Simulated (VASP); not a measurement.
# Quasiparticle energies of WS2 (Tungstenite) in VASP, part 2 of 3

Aim: the quasiparticle gap of WS2 (Tungstenite), and what it costs to get it. The cell has space group P6_3/mmc. The start is a cell from a database of measured crystal structures.

VASP 6.6.1, plane waves and PAW; the level of theory is named at each step.

Still holding for the runs below: This run has no spin polarisation, although W can carry a moment.

So far, gap on the k-mesh (eV): step 3 (ground state) 1.09.

The database entry behind the starting cell differs from later determinations by our own check (an axis about 1.4 % long against later determinations), so it need not match the best structure at ambient conditions.

**4. Empty bands**

Level of this step: LDA, no spin polarisation; plane waves and PAW (W_sv_GW, S_GW) (VASP).

The next step needs empty bands that the ground-state run didn't converge, so the Hamiltonian is diagonalised exactly for NBANDS bands, in a single step. LOPTICS writes the k-derivatives of the orbitals (WAVEDER), which give the long-wavelength limit of the screening.

INCAR reads:

```
SYSTEM = WS2
PREC = Accurate
ENCUT = 340
ISMEAR = 0
SIGMA = 0.01
LREAL = .FALSE.
GGA = CA
NBANDS = 180
ALGO = Exact
NELM = 1
LWAVE = .TRUE.
LCHARG = .FALSE.
LOPTICS = .TRUE.
NEDOS = 1000
CSHIFT = 0.1
```

POSCAR reads:

```
WS2
1.0
    3.1800000000      0.0000000000      0.0000000000
   -1.5900000000      2.7539607840      0.0000000000
    0.0000000000      0.0000000000     12.5000000000
W S
2 4
Direct
    0.3333333333      0.6666666667      0.2500000000
    0.6666666667      0.3333333333      0.7500000000
    0.3333333333      0.6666666667      0.6260267440
    0.6666666667      0.3333333333      0.1260267440
    0.3333333333      0.6666666667      0.8739732560
    0.6666666667      0.3333333333      0.3739732560
```

KPOINTS reads:

```
Automatic mesh
0
Gamma
3 3 1
0 0 0
```

Potentials, in the order of the species: W_sv_GW and S_GW (LDA family, release 64).

Run with:

```bash
> mpirun -np 4 vasp_std
```

What it wrote:

```text
[banner, memory and clock lines left out]
running    4 mpi-ranks, on    1 nodes
 distrk:  each k-point on    4 cores,    1 groups
 distr:  one band on    1 cores,    4 groups

[... 21 lines left out ...]
 imaginary and real dielectric function
 recalculating local potential from charge density
 direction            1
 direction            2
 direction            3
```

Elapsed: 9.4 s, on 4 MPI ranks of Intel Xeon Platinum 8488C (Sapphire Rapids), shared host; peak memory 0.76 GiB; 35 s of CPU time.

Parts of OUTCAR (step 4):

```text
 Found      3 irreducible k-points:

   k-points           NKPTS =      3   k-points in BZ     NKDIM =      3   number of bands    NBANDS=    180

   NELECT =      52.0000    total number of electrons
[... 18 lines left out ...]
  Total       -4.3019261     -4.3019261     -2.8201979      0.0000000     -0.0000000      0.0000000
  in kB      -62.9620183    -62.9620183    -41.2757800      0.0000000     -0.0000000      0.0000000
  external PRESSURE =     -55.7332722 kB  Pullay stress =       0.0000000 kB

 POSITION                                       TOTAL-FORCE (eV/Angst)
 -----------------------------------------------------------------------------------
     -0.00000      1.83597      3.12500         0.000000     -0.000000      0.000000
      1.59000      0.91799      9.37500        -0.000000      0.000000      0.000000
     -0.00000      1.83597      7.82533        -0.000000     -0.000000      0.284681
      1.59000      0.91799      1.57533        -0.000000     -0.000000      0.284681
     -0.00000      1.83597     10.92467        -0.000000      0.000000     -0.284681
      1.59000      0.91799      4.67467         0.000000      0.000000     -0.284681
 -----------------------------------------------------------------------------------
    total drift:                               -0.000000      0.000000     -0.000000

  FREE ENERGIE OF THE ION-ELECTRON SYSTEM (eV)
  ---------------------------------------------------
  free  energy   TOTEN  =       -56.4305763602 eV

  energy  without entropy=      -56.4305763602  energy(sigma->0) =      -56.43057636

 plasma frequency squared (from intraband transitions) (eV^2)
  --------------------------------------------------------------------------------------
       0.000      -0.000       0.000
       0.000       0.000       0.000
      -0.000       0.000       0.000

[... 11 parts as in an earlier step ...]
```

WAVECAR now holds 180 bands for 52 electrons. Its independent-particle dielectric tensor has xx, yy, zz = 22.5, 22.5, 9.2 on this mesh, which isn't tested for convergence in mesh or bands and lacks local fields.

**5. G0W0, ENCUTGW 80, bands in the sums 180**

This step: G0W0 on LDA, no spin polarisation; plane waves and PAW (W_sv_GW, S_GW) (VASP 6.6.1).

One pass of GW corrects the levels to first order, with G and W from the starting orbitals.

INCAR reads:

```
SYSTEM = WS2
PREC = Accurate
ENCUT = 340
ISMEAR = 0
SIGMA = 0.01
LREAL = .FALSE.
GGA = CA
NBANDS = 180
ALGO = EVGW0
NELMGW = 1
ENCUTGW = 80
NOMEGA = 48
PRECFOCK = Fast
NBANDSGW = 36
LWAVE = .FALSE.
LCHARG = .FALSE.
```

POSCAR is that of step 4.

KPOINTS is that of step 4.

Run with:

```bash
> mpirun -np 4 vasp_std
```

What it wrote:

```text
[banner, memory and clock lines left out]
running    4 mpi-ranks, on    1 nodes
 distrk:  each k-point on    4 cores,    1 groups
 distr:  one band on    1 cores,    4 groups

 POSCAR found type information on POSCAR W S
 POSCAR found :  2 types and       6 ions
|                                                                             |
|           W    W    AA    RRRRR   N    N  II  N    N   GGGG   !!!           |
|           W    W   A  A   R    R  NN   N  II  NN   N  G    G  !!!           |
|           W    W  A    A  R    R  N N  N  II  N N  N  G       !!!           |
|           W WW W  AAAAAA  RRRRR   N  N N  II  N  N N  G  GGG   !            |
|           WW  WW  A    A  R   R   N   NN  II  N   NN  G    G                |
|           W    W  A    A  R    R  N    N  II  N    N   GGGG   !!!           |
|                                                                             |
|     The default for ENCUTGWSOFT is different in this version of VASP.       |
|     please manually set ENCUTGWSOFT =80 in the INCAR file.                  |
|                                                                             |

 LDA part: xc-table for (Slater(with rela. corr.)+CA(PZ))
 , standard interpolation
 found WAVECAR, reading the header
 POSCAR, INCAR and KPOINTS ok, starting setup
[... 9 lines left out ...]
 values below the HOMO (VB) or above the LUMO (CB) will cause erroneous energies
 E-fermi :   7.8483

 calculate exact exchange contribution
 the WAVEDER file was read successfully
|                                                                             |
|           W    W    AA    RRRRR   N    N  II  N    N   GGGG   !!!           |
|           W    W   A  A   R    R  NN   N  II  NN   N  G    G  !!!           |
|           W    W  A    A  R    R  N N  N  II  N N  N  G       !!!           |
|           W WW W  AAAAAA  RRRRR   N  N N  II  N  N N  G  GGG   !            |
|           WW  WW  A    A  R   R   N   NN  II  N   NN  G    G                |
|           W    W  A    A  R    R  N    N  II  N    N   GGGG   !!!           |
|                                                                             |
|     Automatic setting of frequency mesh for GW failed. Frequency mesh       |
|     properly not suitable for determining QP energies. Consider             |
|     increasing number of kpoints.                                           |
|                                                                             |

energies w=
    0.000    0.000    1.113    0.000    2.221    0.000    3.320    0.000
    4.406    0.000    5.477    0.000    6.530    0.000    7.564    0.000
    8.578    0.000    9.574    0.000   10.551    0.000   11.513    0.000
[... 6 lines left out ...]
   46.116    0.000   49.832    0.000   54.265    0.000   59.658    0.000
   66.372    0.000   74.969    0.000   86.371    0.000  102.205    0.000
  125.639    0.000  163.759    0.000  236.374    0.000  427.773    0.000
 responsefunction array rank=     180
 LDA part: xc-table for (Slater(with rela. corr.)+CA(PZ))
 , standard interpolation

 min. memory requirement per mpi rank    102.8 MB, per node    411.1 MB

 allocating  12 responsefunctions rank=   180
 shmem allocating  48 responsefunctions rank=   180
 response function shared by NCSHMEM nodes    1
 Doing           12  frequencies on each core in blocks of           48
NQ=   1    0.0000    0.0000    0.0000,
|.........|.........|.........|.........|.........|.........|.........|.........
 performed        110000 updates of chi_q(r,r)
[... 6 lines left out ...]
|.........|.........|.........|.........|.........|.........|.........|.........
 performed        434000 updates of chi_q(r,r)
 total number of BLAS operations        103.00 Gflops
 resolving degeneracies of screened two electron integrals

 calculate QP shifts <psi_nk| G(iteration)W_0 |psi_nk>: iteration 1
 entering main loop
```

Elapsed: 16 s, on 4 MPI ranks; peak memory 0.65 GiB; 60 s of CPU time.

OUTCAR, selected parts (step 5):

```text
   k-points           NKPTS =      3   k-points in BZ     NKDIM =      9   number of bands    NBANDS=    180

   NELECT =      52.0000    total number of electrons

 E-fermi :   7.8483

 QP shifts <psi_nk| G(iteration)W_0 |psi_nk>: iteration 1
 for sc-GW calculations column KS-energies equals QP-energies in previous step
 and V_xc(KS)=  KS-energies - (<T + V_ion + V_H > + <T+V_H+V_ion>^1  + <V_x>^1)
 k-point   1 :       0.0000    0.0000    0.0000
  band No.  KS-energies  QP-energies   sigma(KS)   V_xc(KS)     V^pw_x(r,r')   Z            occupation Imag(sigma)
    ...
     23       4.9620       5.0347     -15.3302     -15.4243     -17.5178       0.7729       2.0000       0.3038
     24       5.7437       5.5953     -13.9982     -13.8062     -16.4911       0.7733       2.0000       0.3122
     25       6.1666       6.3209     -14.0520     -14.2503     -15.2860       0.7783       2.0000       0.2212
     26       7.3010       7.5655     -15.0471     -15.3887     -16.1068       0.7743       2.0000       0.1710
     27       9.5101      10.5569     -13.7902     -15.1304     -10.0503       0.7811       0.0000      -0.3224
     28       9.5101      10.5569     -13.7902     -15.1304     -10.0503       0.7811       0.0000      -0.3224
     29       9.5148      10.5539     -13.7246     -15.0556      -9.9867       0.7807       0.0000      -0.3218
     30       9.5148      10.5539     -13.7246     -15.0556      -9.9867       0.7807       0.0000      -0.3218
    ...

 k-point   2 :       0.3333    0.0000    0.0000
  band No.  KS-energies  QP-energies   sigma(KS)   V_xc(KS)     V^pw_x(r,r')   Z            occupation Imag(sigma)
    ...
     23       5.0248       4.9748     -14.6746     -14.6098     -17.0986       0.7725       2.0000       0.3221
     24       5.0618       4.9050     -14.0826     -13.8786     -16.6824       0.7685       2.0000       0.3455
     25       5.3097       5.3883     -14.0503     -14.1513     -15.7122       0.7770       2.0000       0.2789
     26       5.5609       5.6681     -14.3535     -14.4915     -15.9756       0.7767       2.0000       0.2652
     27       8.9392       9.8682     -13.5652     -14.7550      -9.8646       0.7808       0.0000      -0.3206
     28       9.1685      10.2298     -14.6686     -16.0391     -10.9446       0.7744       0.0000      -0.3320
     29       9.3043      10.3778     -14.7864     -16.1748     -11.0252       0.7731       0.0000      -0.3415
     30       9.6813      10.7024     -14.2380     -15.5523     -10.3951       0.7769       0.0000      -0.3656
    ...

[... 8 parts as in an earlier step ...]

[... 2 further parts left out ...]
```

This step gave:

```yaml
quasiparticle_gap_on_the_mesh: 1.869 eV
smallest_direct_quasiparticle_gap_on_the_mesh: 2.483 eV
gap_of_the_starting_orbitals_on_the_mesh: 1.095 eV
```

GW takes the gap from 1.095 to 1.869 eV. Spin-orbit coupling is left out. The value holds for 180 bands, ENCUTGW = 80 eV and this mesh, and isn't shown to be converged in them. VASP warns that the automatic setting of its frequency mesh failed and advises more k points, so the value is in doubt.

**6. Empty bands**

This step: LDA, no spin polarisation; plane waves and PAW (W_sv_GW, S_GW) (VASP 6.6.1).

The empty bands are made again, for the run that follows.

INCAR reads:

```
SYSTEM = WS2
PREC = Accurate
ENCUT = 340
ISMEAR = 0
SIGMA = 0.01
LREAL = .FALSE.
GGA = CA
NBANDS = 328
ALGO = Exact
NELM = 1
LWAVE = .TRUE.
LCHARG = .FALSE.
LOPTICS = .TRUE.
NEDOS = 1000
CSHIFT = 0.1
```

POSCAR is that of step 5.

KPOINTS is that of step 5.

Run with:

```bash
> mpirun -np 4 vasp_std
```

What it wrote:

```text
[banner, memory and clock lines left out]
running    4 mpi-ranks, on    1 nodes
[...]
LDA part: xc-table for (Slater(with rela. corr.)+CA(PZ))
 , standard interpolation
 found WAVECAR, reading the header
  number of bands has changed, file:    32 present:   328
  trying to continue reading WAVECAR, but it might fail
 POSCAR, INCAR and KPOINTS ok, starting setup
[...]
reading WAVECAR
 random initialization beyond band           32
 the WAVECAR file was read successfully
 initial charge from wavefunction
 entering main loop
[... 4 lines left out ...]
 optical routines
 imaginary and real dielectric function
 recalculating local potential from charge density
 direction            1
 direction            2
 direction            3
```

Wall time 9.2 s (4 MPI ranks); peak memory 0.77 GiB.

Parts of OUTCAR (step 6):

```text
  Total       -4.3019261     -4.3019261     -2.8201979      0.0000000      0.0000000      0.0000000
  in kB      -62.9620181    -62.9620181    -41.2757795      0.0000000      0.0000000      0.0000000
  external PRESSURE =     -55.7332719 kB  Pullay stress =       0.0000000 kB

 POSITION                                       TOTAL-FORCE (eV/Angst)
 -----------------------------------------------------------------------------------
     -0.00000      1.83597      3.12500         0.000000     -0.000000      0.000000
      1.59000      0.91799      9.37500        -0.000000      0.000000      0.000000
     -0.00000      1.83597      7.82533        -0.000000     -0.000000      0.284681
      1.59000      0.91799      1.57533         0.000000     -0.000000      0.284681
     -0.00000      1.83597     10.92467         0.000000     -0.000000     -0.284681
      1.59000      0.91799      4.67467         0.000000     -0.000000     -0.284681
 -----------------------------------------------------------------------------------
    total drift:                               -0.000000      0.000000     -0.000000

  FREE ENERGIE OF THE ION-ELECTRON SYSTEM (eV)
  ---------------------------------------------------
  free  energy   TOTEN  =       -56.4305763605 eV

  energy  without entropy=      -56.4305763605  energy(sigma->0) =      -56.43057636

[... 1 part as in an earlier step ...]

[... 2 further parts left out ...]
[key lines of the parts left out:]
E-fermi :   7.4335
```

WAVECAR now holds 328 bands for 52 electrons.

**7. G0W0, ENCUTGW 120, bands in the sums 328**

This step: G0W0 on LDA, no spin polarisation; plane waves and PAW (W_sv_GW, S_GW) (VASP 6.6.1).

ENCUTGW rises to 120 eV and the bands with it, to about the number of plane waves under that cutoff.

INCAR reads:

```
SYSTEM = WS2
PREC = Accurate
ENCUT = 340
ISMEAR = 0
SIGMA = 0.01
LREAL = .FALSE.
GGA = CA
NBANDS = 328
ALGO = EVGW0
NELMGW = 1
ENCUTGW = 120
NOMEGA = 48
PRECFOCK = Fast
NBANDSGW = 36
LWAVE = .FALSE.
LCHARG = .FALSE.
```

POSCAR is that of step 6.

KPOINTS is that of step 6.

Run with:

```bash
> mpirun -np 4 vasp_std
```

What it wrote:

```text
[banner, memory and clock lines left out]
running    4 mpi-ranks, on    1 nodes
[...]
|                                                                             |
|           W    W    AA    RRRRR   N    N  II  N    N   GGGG   !!!           |
|           W    W   A  A   R    R  NN   N  II  NN   N  G    G  !!!           |
|           W    W  A    A  R    R  N N  N  II  N N  N  G       !!!           |
|           W WW W  AAAAAA  RRRRR   N  N N  II  N  N N  G  GGG   !            |
|           WW  WW  A    A  R   R   N   NN  II  N   NN  G    G                |
|           W    W  A    A  R    R  N    N  II  N    N   GGGG   !!!           |
|                                                                             |
|     The default for ENCUTGWSOFT is different in this version of VASP.       |
|     please manually set ENCUTGWSOFT =120 in the INCAR file.                 |
|                                                                             |

 LDA part: xc-table for (Slater(with rela. corr.)+CA(PZ))
[...]
124.594    0.000  161.925    0.000  232.446    0.000  414.720    0.000
 responsefunction array rank=     340
 LDA part: xc-table for (Slater(with rela. corr.)+CA(PZ))
 , standard interpolation

 min. memory requirement per mpi rank    195.6 MB, per node    782.4 MB

 allocating  12 responsefunctions rank=   340
 shmem allocating  48 responsefunctions rank=   340
 response function shared by NCSHMEM nodes    1
 Doing           12  frequencies on each core in blocks of           48
NQ=   1    0.0000    0.0000    0.0000,
|.........|.........|.........|.........|.........|.........|.........|.........
 performed        212000 updates of chi_q(r,r)
[... 6 lines left out ...]
|.........|.........|.........|.........|.........|.........|.........|.........
 performed        824000 updates of chi_q(r,r)
 total number of BLAS operations        690.25 Gflops
 resolving degeneracies of screened two electron integrals

 calculate QP shifts <psi_nk| G(iteration)W_0 |psi_nk>: iteration 1
 entering main loop
[key lines of the parts left out:]
E-fermi :   7.8483
```

It took 34 s on 4 MPI ranks; peak memory 1 GiB.

Parts of OUTCAR (step 7):

```text
 QP shifts <psi_nk| G(iteration)W_0 |psi_nk>: iteration 1
 for sc-GW calculations column KS-energies equals QP-energies in previous step
 and V_xc(KS)=  KS-energies - (<T + V_ion + V_H > + <T+V_H+V_ion>^1  + <V_x>^1)
 k-point   1 :       0.0000    0.0000    0.0000
  band No.  KS-energies  QP-energies   sigma(KS)   V_xc(KS)     V^pw_x(r,r')   Z            occupation Imag(sigma)
    ...
     23       4.9620       4.7684     -15.6758     -15.4243     -17.5178       0.7698       2.0000       0.2974
     24       5.7437       5.3388     -14.3321     -13.8062     -16.4911       0.7699       2.0000       0.3071
     25       6.1666       6.1081     -14.3257     -14.2503     -15.2860       0.7754       2.0000       0.2164
     26       7.3010       7.3095     -15.3776     -15.3887     -16.1068       0.7710       2.0000       0.1645
     27       9.5101      10.2987     -14.1162     -15.1304     -10.0503       0.7775       0.0000      -0.3263
     28       9.5101      10.2987     -14.1162     -15.1304     -10.0503       0.7775       0.0000      -0.3263
     29       9.5148      10.2960     -14.0504     -15.0556      -9.9867       0.7772       0.0000      -0.3258
     30       9.5148      10.2960     -14.0504     -15.0556      -9.9867       0.7772       0.0000      -0.3258
    ...

[... 1 part as in an earlier step ...]

[... 2 further parts left out ...]
[key lines of the parts left out:]
E-fermi :   7.8483
```

The gap is now 1.884 eV, +15 meV against the GW run before. Spin-orbit coupling is left out. VASP warns that the automatic setting of its frequency mesh failed and advises more k points, so the value is in doubt.

**Going back to the frequency grid**

Before these numbers are used, one warning in the log of the run of step 5 needs an answer:

```text
|     Automatic setting of frequency mesh for GW failed. Frequency mesh       |
|     properly not suitable for determining QP energies. Consider             |
|     increasing number of kpoints.                                           |
```

The input set NOMEGA = 48 and nothing else about the grid, which reaches 428 eV with a spacing of 0.98 eV near 10 eV. Its first step, 1.11 eV, is too large beside a starting gap of 1.09 eV. The warning suggests more k points, but the grid itself can be refined on the same mesh. A coarse grid also brings a wide broadening, because the default CSHIFT goes as OMEGAMAX/NOMEGA, and that shifts the quasiparticle levels.

The rerun takes more frequencies, sets the end of the grid's dense part (OMEGAMAX), and fixes CSHIFT so that grid and broadening can be tested one at a time. After a fresh ground state and empty bands, the GW step runs with these changes:

```diff
-NOMEGA = 48
+NOMEGA = 384
+MAXMEM = 1400
+OMEGAMAX = 30
+CSHIFT = 0.2
```

MAXMEM only caps each rank's memory. Started by `mpirun -np 4 vasp_std`, it gives these band edges in OUTCAR:

```text
 k-point   1 :       0.0000    0.0000    0.0000
  band No.  KS-energies  QP-energies   sigma(KS)   V_xc(KS)     V^pw_x(r,r')   Z            occupation Imag(sigma)
    ...
     26       7.3010       7.6402     -14.9393     -15.3887     -16.1068       0.7549       2.0000       0.0194
    ...
 k-point   3 :       0.3333    0.3333    0.0000
  band No.  KS-energies  QP-energies   sigma(KS)   V_xc(KS)     V^pw_x(r,r')   Z            occupation Imag(sigma)
    ...
     27       8.3957       9.2404     -14.9138     -16.0437     -10.9420       0.7476       0.0000      -0.0419
```

All runs of the test:

| run | NOMEGA | OMEGAMAX (eV) | CSHIFT (eV) | spacing near 10 eV (eV) | grid warning | gap (eV) | wall time |
| --- | --- | --- | --- | --- | --- | --- | --- |
| first run | 48 | default | default | 0.98 | yes | 1.869 | 16 s |
| the same again | 48 | default | default | 0.98 | yes | 1.869 | 19 s |
| test | 192 | 30 | 0.4 | 0.31 | no | 1.619 | 22 s |
| test | 192 | 30 | 0.2 | 0.31 | no | 1.596 | 23 s |
| rerun | 384 | 30 | 0.2 | 0.15 | no | 1.600 | 29 s |

Doubling the grid from 192 to 384 points moves the gap by 4 meV, and the warning is gone. Halving the broadening from 0.4 to 0.2 eV moves it by 23 meV. The rerun is thus converged in the frequency integration to about 0.02 eV. The first run was on 4 MPI ranks of Intel Xeon Platinum 8488C (Sapphire Rapids), shared host. The new runs used another build of VASP 6.6.1, on 4 MPI ranks of AMD EPYC (Zen 4) in a virtual machine, shared host.

Each of these GW runs was repeated in this way:

| run | first gap (eV) | rerun (eV) | change (eV) | direct gap (eV) | NOMEGA | last doubling (eV) | wall time, on various hosts |
| --- | --- | --- | --- | --- | --- | --- | --- |
| G0W0 on LDA, 180 bands, ENCUTGW 80 eV (step 5) | 1.869 | 1.600 | -0.269 | 2.483 → 2.207 | 48 → 384 | +0.004 | 16 s (4 ranks) → 29 s (4 ranks) |
| G0W0 on LDA, 328 bands, ENCUTGW 120 eV (step 7) | 1.884 | 1.619 | -0.266 | 2.483 → 2.209 | 48 → 384 | -0.010 | 34 s (4 ranks) → 3.6 min (8 ranks) |

The coarse grids put every gap about 0.27 eV too high. The reruns' values replace them. Differences between these gaps change by up to 0.003 eV. Anything else that rests on VASP's first quasiparticle levels still carries the first grid's error. Convergence in the bands, the response cutoff and the k mesh is a separate matter, which this test doesn't settle.

[end of part 2 of 3]

[Lines on the potential files, build, host, timing and source positions are cut from VASP's logs without a mark.]

[Logs are printed without paths, hosts, clocks, repeated set-up lines and the standing remarks that a program may print on its own settings, such as how far it seeks lower states.]

[Hosts, paths, dates, database ids (printed as entryN), source tags and the programs' standing remarks are cut or masked in the printed files.]

[Pressures printed for these runs are not shown converged in the cutoff: they can be off by several GPa and have the wrong sign.]
